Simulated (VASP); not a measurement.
# HfO2 (Fm-3m) in VASP: notebook

Aim: see how the results for HfO2 move with the level of theory and the settings. Levels: PBE, r2SCAN. Tasks: G0W0 quasiparticle levels.

Everything below comes from runs of VASP 6.6.1. Logs are shortened: lines on timing, memory, paths and dates and some standing lists are left out, and cuts for length are marked.

**1. The cell of the first run**

Symmetry: Fm-3m, No. 225, cubic system. Conventional cell: a = 5.058 Å, b = 5.058 Å, c = 5.058 Å, α = 90.00°, β = 90.00°, γ = 90.00°. Hf (site symmetry m-3m) has 8 O at 2.19 Å within 2.9 Å. O (site symmetry -43m) has 4 Hf at 2.19 Å and 6 O at 2.53 Å within 2.9 Å.

**2. G0W0 quasiparticle levels, PBE**

File POSCAR:

```
HfO2
1.0
    0.0000000000      2.5291823194      2.5291823194
    2.5291823194      0.0000000000      2.5291823194
    2.5291823194      2.5291823194      0.0000000000
Hf O
1 2
Direct
    0.0000000000      0.0000000000      0.0000000000
    0.2500000000      0.2500000000      0.2500000000
    0.7500000000      0.7500000000      0.7500000000
```

File INCAR.step1:

```
SYSTEM = HfO2
ALGO = Normal
EDIFF = 1E-8
ENCUT = 500
GGA = PE
ISMEAR = 0
LASPH = .True.
LCHARG = .False.
LREAL = .False.
LWAVE = .True.
NELM = 100
PREC = Accurate
SIGMA = 0.01
```

File INCAR.step2:

```
SYSTEM = HfO2
ALGO = Exact
EDIFF = 1E-8
ENCUT = 500
GGA = PE
ISMEAR = 0
ISTART = 1
LASPH = .True.
LCHARG = .False.
LOPTICS = .True.
LREAL = .False.
LWAVE = .True.
NBANDS = 96
NELM = 1
PREC = Accurate
SIGMA = 0.01
```

File INCAR.step3:

```
SYSTEM = HfO2
ALGO = EVGW0
EDIFF = 1E-8
ENCUT = 500
ENCUTGW = 60.0
GGA = PE
ISMEAR = 0
ISTART = 1
LASPH = .True.
LCHARG = .False.
LREAL = .False.
LWAVE = .False.
NBANDS = 96
NBANDSGW = 20
NELMGW = 1
NOMEGA = 48
PREC = Accurate
PRECFOCK = Fast
SIGMA = 0.01
```

File KPOINTS:

```
k-points
0
Gamma
  4 4 4
  0 0 0
```

Potentials or basis: VASP PAW PBE potentials, release 64 (Hf_sv_GW, O_GW).

Run with:

```bash
$ cat potpaw_PBE.64/Hf_sv_GW/POTCAR potpaw_PBE.64/O_GW/POTCAR > POTCAR
$ cp INCAR.step1 INCAR
$ mpirun -np 1 vasp_std > vasp.out
$ cp INCAR.step2 INCAR
$ mpirun -np 1 vasp_std > vasp.out
$ cp INCAR.step3 INCAR
$ mpirun -np 1 vasp_std > vasp.out
```

OUTCAR:

```text
SYSTEM = HfO2
   EDIFF = 1E-8
   ENCUT = 500
   ENCUTGW = 60.0
   GGA = PE
   ISMEAR = 0
   ISTART = 1
   LASPH = .True.
   LREAL = .False.
   NELMGW = 1
   PREC = Accurate
   PRECFOCK = Fast

 ion  position               nearest neighbor table
   1  0.000  0.000  0.000-   3 2.19   3 2.19   3 2.19   2 2.19   2 2.19   2 2.19   3 2.19   2 2.19

   2  0.250  0.250  0.250-   1 2.19   1 2.19   1 2.19   1 2.19
   3  0.750  0.750  0.750-   1 2.19   1 2.19   1 2.19   1 2.19

  LATTYP: Found a face centered cubic cell.
 ALAT       =     5.0583646388

  Lattice vectors:

 A1 = (   0.0000000000,   2.5291823194,   2.5291823194)
 A2 = (   2.5291823194,   0.0000000000,   2.5291823194)
 A3 = (   2.5291823194,   2.5291823194,   0.0000000000)

Analysis of symmetry for initial positions (statically):
=====================================================================
 Subroutine PRICEL returns:
 Original cell was already a primitive cell.

 Routine SETGRP: Setting up the symmetry group for a
 face centered cubic supercell.

 Subroutine GETGRP returns: Found 48 space group operations
 (whereof 48 operations were pure point group operations)
 out of a pool of 48 trial point group operations.

The static configuration has the point symmetry O_h .

Analysis of symmetry for dynamics (positions and initial velocities):
=====================================================================
 Subroutine PRICEL returns:
 Original cell was already a primitive cell.

 Routine SETGRP: Setting up the symmetry group for a
 face centered cubic supercell.

 Subroutine GETGRP returns: Found 48 space group operations
 (whereof 48 operations were pure point group operations)
 out of a pool of 48 trial point group operations.

The dynamic configuration has the point symmetry O_h .

 Subroutine INISYM returns: Found 48 space group operations
 (whereof 48 operations are pure point group operations),
 and found     1 'primitive' translations

----------------------------------------------------------------------------------------

                                     Primitive cell

  volume of cell :      32.3572

  direct lattice vectors                    reciprocal lattice vectors
     0.000000000  2.529182319  2.529182319    -0.197692351  0.197692351  0.197692351
[... 41 lines left out ...]
 Found      8 irreducible k-points:

 Following reciprocal coordinates:
            Coordinates               Weight
  0.000000  0.000000  0.000000      1.000000
  0.250000  0.000000  0.000000      8.000000
  0.500000  0.000000  0.000000      4.000000
  0.250000  0.250000  0.000000      6.000000
  0.500000  0.250000  0.000000     24.000000
 -0.250000  0.250000  0.000000     12.000000
  0.500000  0.500000  0.000000      3.000000
 -0.250000  0.500000  0.250000      6.000000
   k-points           NKPTS =      8   k-points in BZ     NKDIM =     64   number of bands    NBANDS=     96
   number of dos      NEDOS =    301   number of ions     NIONS =      3
   total plane-waves  NPLWV =  21952
   dimension x,y,z NGX =    28 NGY =   28 NGZ =   28
   dimension x,y,z NGXF=    56 NGYF=   56 NGZF=   56
   ions per type =               1   2
   NGX,Y,Z   is equivalent  to a cutoff of  13.01, 13.01, 13.01 a.u.
   NGXF,Y,Z  is equivalent  to a cutoff of  26.03, 26.03, 26.03 a.u.
 SYSTEM =  HfO2
   PREC   = accura    normal or accurate (medium, high low for compatibility)
   ISTART =      1    job   : 0-new  1-cont  2-samecut
   ICHARG =      0    charge: 1-file 2-atom 10-const
   ISPIN  =      1    spin polarized calculation?
   LNONCOLLINEAR =      F non collinear calculations
   LSORBIT =      F    spin-orbit coupling
   LASPH  =      T    aspherical Exc in radial PAW
   ENCUT  =  500.0 eV  36.75 Ry    6.06 a.u.   6.52  6.52  6.52*2*pi/ulx,y,z
   NELM   =     60;   NELMIN=  2; NELMDL=  0     # of ELM steps
   EDIFF  = 0.1E-07   stopping-criterion for ELM
   LREAL  =      F    real-space projection
   EDIFFG = 0.1E-06   stopping-criterion for IOM
   NSW    =      0    number of steps for IOM
   IBRION =     -1    ionic relax: 0-MD 1-quasi-New 2-CG
   NFREE  =      0    steps in history (QN), initial steepest desc. (CG)
   ISIF   =      0    stress and relaxation
   ISYM   =      3    0-nonsym 1-usesym 2-fastsym
   POTIM  = 0.5000    time-step for ionic-motion
   TEBEG  =    0.0;   TEEND  =   0.0 temperature during run
   PSTRESS=    0.0 pullay stress
   NELECT =      24.0000    total number of electrons
   NUPDOWN=      -1.0000    fix difference up-down
   EMIN   =  10.00;   EMAX   =-10.00  energy-range for DOS
   EFERMI =   0.00;   METHOD = LEGACY
   ISMEAR =     0;   SIGMA  =   0.01  broadening in eV -4-tet -1-fermi 0-gaus
   EFERMI_NEDOS =   21; number of points for ismear=-14 and -15
   IALGO  =     38    algorithm
   IMIX   =      4    mixing-type and parameters
     AMIX     =   0.40;   BMIX     =  1.00
     AMIX_MAG =   1.60;   BMIX_MAG =  1.00
  volume/ion in A,a.u.               =      10.79        72.79
  Fermi-wavevector in a.u.,A,eV,Ry     =   1.481910  2.800403 29.879166  2.196057
  Thomas-Fermi vector in A             =   2.595761
   LORBIT       =      0    0 simple, 1 ext, 2 COOP (PROOUT), +10 PAW based schemes
   GGA     = PE    functional components
   LHFCALC =     T    Hartree Fock is set to
   PRECFOCK=fast      Normal, Fast or Accurate (Low or Medium for compatibility)
   ENCUT4O =  -1.0   cutoff for four orbital integrals eV
   NKREDX  =     1    reduce k-point grid by
   NKREDY  =     1    reduce k-point grid by
   NKREDZ  =     1    reduce k-point grid by
   AEXX    =    1.0000 exact exchange contribution
   HFSCREEN=    0.0000 screening length (either q_TF or 0.3 A-1)
   HFSCREENC=   0.0000 screening length for correlation (either q_TF or 0.3 A-1)
   ENCUTFOCK=  -1.0 apply spherical cutoff to Coloumb kernel
   IVDW    =     0    specifies the selected vdW correction
   LEPSILON=     F    determine dielectric tensor
   LRPA    =     F    only Hartree local field effects (RPA)
   LRPAFORCE           =     F    calculate RPA forces
   ENCUTGW             =  60.0    cutoff for response function in eV
   ENCUTGWSOFT         =  48.0    soft cutoff for Coulomb kernel in GW response function in eV
   ENCUTLF             =  -1.0    cutoff for local field effects
   NELMGW              =     1    number of iterations in solving QP/BSE equation
   NELMHF              =     1    number of iterations in the inner HF iteration
   NKREDLFX            =     1    NKREDLFY  =   1   NKREDLFZ  =   1
 non-spin polarized calculation
 Gauss-broadening in eV      SIGMA  =   0.01
  energy-cutoff  :      500.00
  volume of cell :       32.36
 maximum number of plane-waves:       869
 NGX is ok and might be reduce to    28
  NGX = 16; NGY = 16; NGZ = 16
   NGX = 13   NGY = 13   NGZ = 13
 maximum number of plane-waves:        40
 NGX is ok and might be reduce to    10

 QP shifts <psi_nk| G(iteration)W_0 |psi_nk>: iteration 1
 for sc-GW calculations column KS-energies equals QP-energies in previous step
 and V_xc(KS)=  KS-energies - (<T + V_ion + V_H > + <T+V_H+V_ion>^1  + <V_x>^1)

 k-point   1 :       0.0000    0.0000    0.0000
  band No.  KS-energies  QP-energies   sigma(KS)   V_xc(KS)     V^pw_x(r,r')   Z            occupation Imag(sigma)

      1     -54.0972     -56.3134     -24.0661     -20.6396     -35.0659       0.6468       2.0000       1.7572
      2     -22.5633     -24.7009     -22.0784     -19.3339     -28.0515       0.7789       2.0000       0.6603
      3     -22.5633     -24.7009     -22.0784     -19.3339     -28.0515       0.7789       2.0000       0.6603
      4     -22.5633     -24.7009     -22.0784     -19.3339     -28.0515       0.7789       2.0000       0.6603
      5     -11.7552     -13.8694     -21.4626     -18.5346     -30.3609       0.7221       2.0000       1.4359
      6      -8.6489     -10.9284     -23.7496     -20.7255     -32.0627       0.7538       2.0000       1.1616
[... 167 lines left out ...]
      6      -9.7727     -11.9637     -22.9477     -19.9984     -31.2763       0.7429       2.0000       1.2059
[... 12 lines left out ...]
     19      21.2871      22.0302     -13.3315     -14.2431      -7.8595       0.8152       0.0000      -0.5754
     20      23.1026      24.2275     -11.9456     -13.3301      -6.2419       0.8125       0.0000      -0.6419
```

OUTCAR.step2:

```text
SYSTEM = HfO2
   EDIFF = 1E-8
   ENCUT = 500
   GGA = PE
[... 759 lines left out ...]
  --------------------------------------------------------------------------------------------------------------
     0.00000     5.36991     5.36991     5.36991     0.00000    -0.00000    -0.00000
     1.94759     5.64550     5.64550     5.64550     0.00000    -0.00000    -0.00000
     3.89519     7.16558     7.16558     7.16558     0.00000    -0.00000    -0.00000
     5.84278    10.06909    10.06909    10.06909    -0.00000    -0.00000    -0.00000
     7.79037     5.82280     5.82280     5.82280    -0.00000    -0.00000     0.00000
     9.73796    -2.07225    -2.07225    -2.07225     0.00000     0.00000    -0.00000
[... 92 lines left out ...]
   190.86410     0.97271     0.97271     0.97271     0.00000     0.00000     0.00000
   192.81169     0.97329     0.97329     0.97329     0.00000     0.00000     0.00000
```

Wall time 3.7 min (1 thread of Intel Xeon 8259CL, shared host); peak memory 0.3 GiB.

Results:

```yaml
Band_gap_on_the_k_mesh_mean-field_level: 3.81 eV, direct
Quasiparticle_gap: 5.03 eV
Least_direct_quasiparticle_gap: 5.03 eV
```

Caveat: the k points lie up to 0.54 Å⁻¹ apart; screening cutoff and mesh are small and nothing is extrapolated, so the quasiparticle values aren't converged; spin-orbit coupling is left out, which moves the levels of the heavy elements.

**3. G0W0 quasiparticle levels, r2SCAN**

POSCAR is that of step 2.

File INCAR.step1:

```
SYSTEM = HfO2
PREC = Accurate ; ENCUT = 500
EDIFF = 1E-8 ; ISMEAR = 0
SIGMA = 0.01 ; LREAL = .False.
LASPH = .True. ; NELM = 80
ALGO = Normal ; LWAVE = .True.
LCHARG = .False. ; METAGGA = R2SCAN
LMIXTAU = .True.
```

File INCAR.step2:

```
SYSTEM = HfO2
PREC = Accurate ; ENCUT = 500
EDIFF = 1E-8 ; ISMEAR = 0
SIGMA = 0.01 ; LREAL = .False.
LASPH = .True. ; NELM = 1
ALGO = Exact ; LWAVE = .True.
LCHARG = .False. ; METAGGA = R2SCAN
LMIXTAU = .True. ; NBANDS = 96
LOPTICS = .True. ; ISTART = 1
```

File INCAR.step3:

```
SYSTEM = HfO2
PREC = Accurate ; ENCUT = 500
EDIFF = 1E-8 ; ISMEAR = 0
SIGMA = 0.01 ; LREAL = .False.
LASPH = .True. ; ALGO = EVGW0
LWAVE = .False. ; LCHARG = .False.
METAGGA = R2SCAN ; LMIXTAU = .True.
NELMGW = 1 ; NBANDS = 96
ENCUTGW = 60.0 ; NOMEGA = 48
PRECFOCK = Fast ; ISTART = 1
NBANDSGW = 20
```

File KPOINTS:

```
regular mesh
0
Gamma
  4 4 4
  0 0 0
```

Potentials or basis: VASP PAW PBE potentials, release 64 (Hf_sv_GW, O_GW).

Run with:

```bash
$ cat potpaw_PBE.64/Hf_sv_GW/POTCAR potpaw_PBE.64/O_GW/POTCAR > POTCAR
$ cp INCAR.step1 INCAR
$ mpirun -np 1 vasp_std > vasp.out
$ cp INCAR.step2 INCAR
$ mpirun -np 1 vasp_std > vasp.out
$ cp INCAR.step3 INCAR
$ mpirun -np 1 vasp_std > vasp.out
```

OUTCAR:

```text
SYSTEM = HfO2
   PREC = Accurate
   ENCUT = 500
   EDIFF = 1E-8
   ISMEAR = 0
   LREAL = .False.
   LASPH = .True.
   METAGGA = R2SCAN
   NELMGW = 1
   ENCUTGW = 60.0
   PRECFOCK = Fast
   ISTART = 1

 ion  position               nearest neighbor table
   1  0.000  0.000  0.000-   3 2.19   3 2.19   3 2.19   2 2.19   2 2.19   2 2.19   3 2.19   2 2.19

   2  0.250  0.250  0.250-   1 2.19   1 2.19   1 2.19   1 2.19
   3  0.750  0.750  0.750-   1 2.19   1 2.19   1 2.19   1 2.19

  LATTYP: Found a face centered cubic cell.
 ALAT       =     5.0583646388

  Lattice vectors:

 A1 = (   0.0000000000,   2.5291823194,   2.5291823194)
 A2 = (   2.5291823194,   0.0000000000,   2.5291823194)
 A3 = (   2.5291823194,   2.5291823194,   0.0000000000)

Analysis of symmetry for initial positions (statically):
=====================================================================
 Subroutine PRICEL returns:
 Original cell was already a primitive cell.

 Routine SETGRP: Setting up the symmetry group for a
 face centered cubic supercell.

 Subroutine GETGRP returns: Found 48 space group operations
 (whereof 48 operations were pure point group operations)
 out of a pool of 48 trial point group operations.

The static configuration has the point symmetry O_h .

Analysis of symmetry for dynamics (positions and initial velocities):
=====================================================================
 Subroutine PRICEL returns:
 Original cell was already a primitive cell.

 Routine SETGRP: Setting up the symmetry group for a
 face centered cubic supercell.

 Subroutine GETGRP returns: Found 48 space group operations
 (whereof 48 operations were pure point group operations)
 out of a pool of 48 trial point group operations.

The dynamic configuration has the point symmetry O_h .

[... 74 lines left out ...]
   PREC   = accura    normal or accurate (medium, high low for compatibility)
   ISTART =      1    job   : 0-new  1-cont  2-samecut
   ICHARG =      0    charge: 1-file 2-atom 10-const
   ISPIN  =      1    spin polarized calculation?
   LNONCOLLINEAR =      F non collinear calculations
   LSORBIT =      F    spin-orbit coupling
   LASPH  =      T    aspherical Exc in radial PAW
   ENCUT  =  500.0 eV  36.75 Ry    6.06 a.u.   6.52  6.52  6.52*2*pi/ulx,y,z
   NELM   =     60;   NELMIN=  2; NELMDL=  0     # of ELM steps
   EDIFF  = 0.1E-07   stopping-criterion for ELM
   LREAL  =      F    real-space projection
   EDIFFG = 0.1E-06   stopping-criterion for IOM
   NSW    =      0    number of steps for IOM
   IBRION =     -1    ionic relax: 0-MD 1-quasi-New 2-CG
   NFREE  =      0    steps in history (QN), initial steepest desc. (CG)
   ISIF   =      0    stress and relaxation
   ISYM   =      3    0-nonsym 1-usesym 2-fastsym
   POTIM  = 0.5000    time-step for ionic-motion
   TEBEG  =    0.0;   TEEND  =   0.0 temperature during run
   PSTRESS=    0.0 pullay stress
   NELECT =      24.0000    total number of electrons
   NUPDOWN=      -1.0000    fix difference up-down
   EMIN   =  10.00;   EMAX   =-10.00  energy-range for DOS
   EFERMI =   0.00;   METHOD = LEGACY
   ISMEAR =     0;   SIGMA  =   0.01  broadening in eV -4-tet -1-fermi 0-gaus
   EFERMI_NEDOS =   21; number of points for ismear=-14 and -15
   IALGO  =     38    algorithm
   IMIX   =      4    mixing-type and parameters
     AMIX     =   0.40;   BMIX     =  1.00
     AMIX_MAG =   1.60;   BMIX_MAG =  1.00
  volume/ion in A,a.u.               =      10.79        72.79
  Fermi-wavevector in a.u.,A,eV,Ry     =   1.481910  2.800403 29.879166  2.196057
  Thomas-Fermi vector in A             =   2.595761
   LORBIT       =      0    0 simple, 1 ext, 2 COOP (PROOUT), +10 PAW based schemes
   METAGGA = R2SCAN    functional components
   LHFCALC =     T    Hartree Fock is set to
   PRECFOCK=fast      Normal, Fast or Accurate (Low or Medium for compatibility)
   ENCUT4O =  -1.0   cutoff for four orbital integrals eV
   NKREDX  =     1    reduce k-point grid by
   NKREDY  =     1    reduce k-point grid by
   NKREDZ  =     1    reduce k-point grid by
   AEXX    =    1.0000 exact exchange contribution
   HFSCREEN=    0.0000 screening length (either q_TF or 0.3 A-1)
   HFSCREENC=   0.0000 screening length for correlation (either q_TF or 0.3 A-1)
   ENCUTFOCK=  -1.0 apply spherical cutoff to Coloumb kernel
   IVDW    =     0    specifies the selected vdW correction
   LEPSILON=     F    determine dielectric tensor
   LRPA    =     F    only Hartree local field effects (RPA)
   LRPAFORCE           =     F    calculate RPA forces
   ENCUTGW             =  60.0    cutoff for response function in eV
   ENCUTGWSOFT         =  48.0    soft cutoff for Coulomb kernel in GW response function in eV
   ENCUTLF             =  -1.0    cutoff for local field effects
   NELMGW              =     1    number of iterations in solving QP/BSE equation
   NELMHF              =     1    number of iterations in the inner HF iteration
   NKREDLFX            =     1    NKREDLFY  =   1   NKREDLFZ  =   1
 non-spin polarized calculation
 Gauss-broadening in eV      SIGMA  =   0.01
  energy-cutoff  :      500.00
  volume of cell :       32.36
 maximum number of plane-waves:       869
 NGX is ok and might be reduce to    28
  NGX = 16; NGY = 16; NGZ = 16
   NGX = 13   NGY = 13   NGZ = 13
 maximum number of plane-waves:        40
 NGX is ok and might be reduce to    10

 QP shifts <psi_nk| G(iteration)W_0 |psi_nk>: iteration 1
 for sc-GW calculations column KS-energies equals QP-energies in previous step
 and V_xc(KS)=  KS-energies - (<T + V_ion + V_H > + <T+V_H+V_ion>^1  + <V_x>^1)

 k-point   1 :       0.0000    0.0000    0.0000
  band No.  KS-energies  QP-energies   sigma(KS)   V_xc(KS)     V^pw_x(r,r')   Z            occupation Imag(sigma)

      1     -56.2603     -57.4779     -24.3956     -22.5511     -35.1114       0.6601       2.0000       1.6774
      2     -23.9222     -25.2187     -22.3188     -20.6746     -28.1404       0.7885       2.0000       0.6327
      3     -23.9222     -25.2187     -22.3188     -20.6746     -28.1404       0.7885       2.0000       0.6327
      4     -23.9222     -25.2187     -22.3188     -20.6746     -28.1404       0.7885       2.0000       0.6327
      5     -13.1119     -14.3231     -21.8621     -20.2128     -30.5880       0.7344       2.0000       1.4030
      6     -10.0444     -11.3452     -24.0171     -22.3179     -32.1647       0.7655       2.0000       1.1609
[... 167 lines left out ...]
      6     -11.1596     -12.4053     -23.2546     -21.6045     -31.4167       0.7549       2.0000       1.1960
[... 12 lines left out ...]
     19      22.3006      22.7929     -12.9281     -13.5250      -7.5384       0.8249       0.0000      -0.5737
     20      23.6858      24.4656     -11.6414     -12.5916      -6.0862       0.8208       0.0000      -0.6250
```

OUTCAR.step1:

```text
SYSTEM = HfO2
   PREC = Accurate
   ENCUT = 500
   EDIFF = 1E-8
   ISMEAR = 0
   LREAL = .False.
   LASPH = .True.
   NELM = 80
[... 357 lines left out ...]
      0.00000      0.00000      0.00000        -0.000000      0.000000     -0.000000
      1.26459      1.26459      1.26459        -0.000000     -0.000000     -0.000000
      3.79377      3.79377      3.79377         0.000000      0.000000      0.000000
 -----------------------------------------------------------------------------------
    total drift:                                0.000000      0.000000      0.000000

  FREE ENERGIE OF THE ION-ELECTRON SYSTEM (eV)
  ---------------------------------------------------
  free  energy   TOTEN  =       -71.2591241320 eV

  energy  without entropy=      -71.2591241320  energy(sigma->0) =      -71.25912413
```

Run time: 5.4 min. Hardware: 1 thread of AMD EPYC 7R13 (Zen 3), shared host; peak memory 0.28 GiB.

Results:

* Band gap on the k mesh, mean-field level: 4.31 eV, direct
* Quasiparticle gap: 5.33 eV
* Least direct quasiparticle gap: 5.33 eV

Mean-field levels at points of the mesh, in eV from the valence-band top:
| k point | band 10 | band 11 | band 12 | band 13 | band 14 | band 15 |
| --- | --- | --- | --- | --- | --- | --- |
| (0.00, 0.00, 0.00) | -0.65 | -0.65 | -0.65 | 4.39 | 4.39 | 6.53 |
| (0.50, 0.00, 0.00) | -2.82 | -1.91 | -1.91 | 5.10 | 5.10 | 7.54 |
| (0.50, 0.50, 0.00) | -1.60 | -1.60 | 0.00 | 4.31 | 6.01 | 7.21 |

Caveat: the k points lie up to 0.54 Å⁻¹ apart; screening cutoff and mesh are small and nothing is extrapolated, so the quasiparticle values aren't converged; spin-orbit coupling is left out, which moves the levels of the heavy elements. A k mesh can miss the band edges.

Refining the calculation:

A setting needs another look in the VASP runs behind these results. The frequency grid is too coarse.

Each run in the table below was done again with the change shown and all else as before, and then once more to test whether that is enough.

| run | change | quantity | first run | second run | third run |
| --- | --- | --- | --- | --- | --- |
| HfO2, PBE, 4×4×4 mesh | NOMEGA 48 → 96, OMEGAMAX default → 30, then NOMEGA 192 | quasiparticle gap (eV) | 5.03 | 4.94 | 4.93 |
| HfO2, r2SCAN, 4×4×4 mesh | NOMEGA 48 → 96, OMEGAMAX default → 30, then NOMEGA 192 | quasiparticle gap (eV) | 5.33 | 5.23 | 5.23 |

The first change moves the values by up to 0.10 eV, and the next by up to 0.01 eV, which is a guide to the uncertainty that this setting still leaves. The k mesh, the bands and the response cutoff are unchanged, so this says nothing about their convergence.

All runs used VASP 6.6.1, the later ones in a build with local bug fixes that don't change this comparison. The second runs took 99 s to 102 s each on one core of an Intel Xeon, on a shared host.
